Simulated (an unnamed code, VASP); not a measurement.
# Two plane-wave programs on NaPS

```xyz
6
Lattice="3.5783 0.0000 0.0000 0.0000 3.5783 0.0000 0.0000 0.0000 9.4553" Properties=species:S:1:pos:R:3 pbc="T T T"
Na    0.0000    1.7891    0.0000
Na    1.7891    0.0000    4.7277
P     0.0000    0.0000    7.0915
P     0.0000    0.0000    2.3638
S     1.7891    1.7891    2.3638
S     1.7891    1.7891    7.0915
```

Alike in both runs: task relaxation of cell and atoms; functional PBE; k mesh 10 × 10 × 4; occupations gaussian, width 0.1 eV; no spin polarisation.

|  | VASP | unnamed code |
| --- | --- | --- |
| version | VASP 6.6.1 | unnamed code |
| potentials or method | VASP PAW PBE potentials, release 64 (Na_pv, P, S), cutoff 600 eV | scalar-relativistic, plane waves, PAW |
| valence electrons in the cell | 36 | 40 |

|  | VASP | unnamed code | unnamed code less VASP |
| --- | --- | --- | --- |
| gap on the k mesh at the Fermi level, each at its own relaxed structure (eV) | none | none | - |
| relaxed volume (Å³/atom) | 20.10 | 20.11 | +0.008 |
| relaxed cell length with the largest relative difference (Å) | 3.572 | 3.573 | +0.0013 |

A gap of «none» marks a metal or a gap that the smearing closes. VASP's potentials hold 36 valence electrons a cell and the unnamed code's 40, so a difference there can come from the potentials and not from the codes.

Noted on VASP's run: too few bands were computed for a metal, which may touch its energy and stress.

How long it took:

- unnamed code: 77 s of wall time on 1 thread of an Arm Neoverse N1, started by `dft run input.yaml --threads 1 --pin off --max-ram 2048MiB --backend cpu --events-out ev --progress --plain --runs-dir out`.

Each time is that of a single run on a host shared with other jobs, which can slow it. The unnamed code's time covers its whole relaxation, of 4 steps. The unnamed code was a development build.

Refining the calculation:

The output of the VASP run above holds a warning:

```
Your highest band is occupied at some k-points! Unless you are
performing a calculation for an insulator or semiconductor, without
unoccupied bands, you have included TOO FEW BANDS!! Please increase
the parameter NBANDS in file INCAR to ensure that the highest band
is unoccupied at all k-points. It is always recommended to include
a few unoccupied bands to accelerate the convergence of
molecular-dynamics runs (even for insulators or semiconductors),
since the presence of unoccupied bands improves wavefunction
prediction and helps to suppress 'band-crossings'.
```

With 22 bands the highest one wasn't always empty. A run without an empty band can't tell whether further states should be occupied, and if they should, its results are off.

The run was repeated with this line in the INCAR, all else as before:

```
NBANDS = 31
```

The warning no longer appears.

|  | first run | second run |
| --- | --- | --- |
| relaxed volume per atom (Å³) | 20.10 | 20.10 |
| relaxed length of the first cell vector (Å) | 3.572 | 3.572 |

Here the values hardly move, which could only be known by checking.

Both runs used VASP 6.6.1, the later one in a build with local bug fixes.
